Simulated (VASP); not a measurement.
Crystal: Si3Ge2.

```xyz
5
Lattice="2.7456 0.0000 0.0000 -1.3728 2.3777 0.0000 0.0000 0.0000 12.8912" Properties=species:S:1:pos:R:3 pbc="T T T"
Si    0.0000    0.0000   10.3130
Si    0.0000    0.0000    0.0000
Si    0.0000    0.0000    2.5782
Ge    0.0000    0.0000    5.1565
Ge    0.0000    0.0000    7.7347
```

```yaml
Program: VASP 6.6.1
Task: relaxation of cell and atoms
Functional: PBE
Potentials_or_basis: VASP PAW PBE potentials, release 64 (Si, Ge_d)
Cutoff: 600 eV
k_mesh: 6 × 6 × 2
Occupations: gaussian, width 0.1 eV
Spin: no spin polarisation
```

At the start: pressure 3.0 GPa; volume 16.83 Å³/atom.

Question: Where does the relaxation end?

Answer: Over 16 steps the energy falls by 35.2 meV/atom and the volume is 17.29 Å³/atom (+2.7 %); space group P6/mmm (No. 191, to 0.1 Å) before and after.

Step by step:
| step | energy change (eV) | largest force (eV/Å) | pressure (GPa) | volume (Å³) |
| --- | --- | --- | --- | --- |
| 1 | 0.0000 | 0.5349 | 3.02 | 84.16 |
| 2 | -0.1538 | 0.1811 | -1.41 | 87.98 |
| 3 | -0.1538 | 0.1885 | -1.27 | 87.74 |
| 4 | -0.1541 | 0.1850 | -1.31 | 87.85 |
| 5 | -0.1647 | 0.1477 | 0.12 | 86.28 |
| 6 | -0.1648 | 0.1493 | 0.12 | 86.35 |
| 7 | -0.1705 | 0.1070 | 0.45 | 85.91 |
| 8 | -0.1707 | 0.0950 | 0.56 | 85.79 |
| 9 | -0.1739 | 0.0462 | 0.09 | 86.34 |
| 10 | -0.1768 | 0.0559 | 1.52 | 86.65 |
| 11 | -0.1738 | 0.0032 | -0.53 | 87.27 |
| 12 | -0.1744 | 0.0039 | -0.67 | 87.15 |
| 13 | -0.1751 | 0.0216 | -0.46 | 86.90 |
| 14 | -0.1752 | 0.0300 | -0.37 | 86.77 |
| 15 | -0.1752 | 0.0342 | -0.31 | 86.71 |
| 16 | -0.1758 | 0.0093 | -0.08 | 86.45 |

Final structure:
```xyz
5
Lattice="2.7150 0.0000 0.0000 -1.3575 2.3512 0.0000 0.0000 0.0000 13.5430" Properties=species:S:1:pos:R:3 pbc="T T T"
Si    0.0000    0.0000   10.9002
Si    0.0000    0.0000    0.0000
Si    0.0000    0.0000    2.6428
Ge   -1.3575    2.3512    5.3524
Ge    0.0000    0.0000    8.1906
```

Caveat: the k points lie up to 0.45 Å⁻¹ apart in the final cell; the highest band isn't always empty, so the run may have too few bands.

The PBE cell relaxation behind this (5 atoms in its input) needed 18 min of wall time on one MPI rank of Intel Xeon 8259CL. Command: `mpirun -np 1 vasp_std > vasp.out`. The host was shared with other jobs.

Refining the calculation:

There is a warning in the output of the VASP run above:

```
Your highest band is occupied at some k-points! Unless you are
performing a calculation for an insulator or semiconductor, without
unoccupied bands, you have included TOO FEW BANDS!! Please increase
the parameter NBANDS in file INCAR to ensure that the highest band
is unoccupied at all k-points. It is always recommended to include
a few unoccupied bands to accelerate the convergence of
molecular-dynamics runs (even for insulators or semiconductors),
since the presence of unoccupied bands improves wavefunction
prediction and helps to suppress 'band-crossings'.
```

With 24 bands the highest one wasn't always empty. A run without an empty band can't tell whether further states should be occupied, and if they should, its results are off.

So the calculation was run again with this line in the INCAR, and nothing else changed:

```
NBANDS = 34
```

The warning no longer appears.

|  | first run | second run |
| --- | --- | --- |
| energy per atom, σ → 0 (eV) | -4.6903 | -4.7294 |
| relaxed volume per atom (Å³) | 17.29 | 17.15 |
| relaxed length of the first cell vector (Å) | 2.715 | 2.714 |
| relaxed length of the third cell vector (Å) | 13.543 | 13.439 |

With the change the energy per atom falls by 0.0391 eV. As far as this setting goes, the second run's values are the better ones. But the second run ends far from its input cell, whose plane waves it kept, so it should be relaxed again from there. The other settings and the input cell are as before, and weren't tested.

Both runs used VASP 6.6.1, the later one in a build with local bug fixes that don't change this comparison. The second took 136 s on one core of an Intel Xeon 6975P-C, on a shared host.
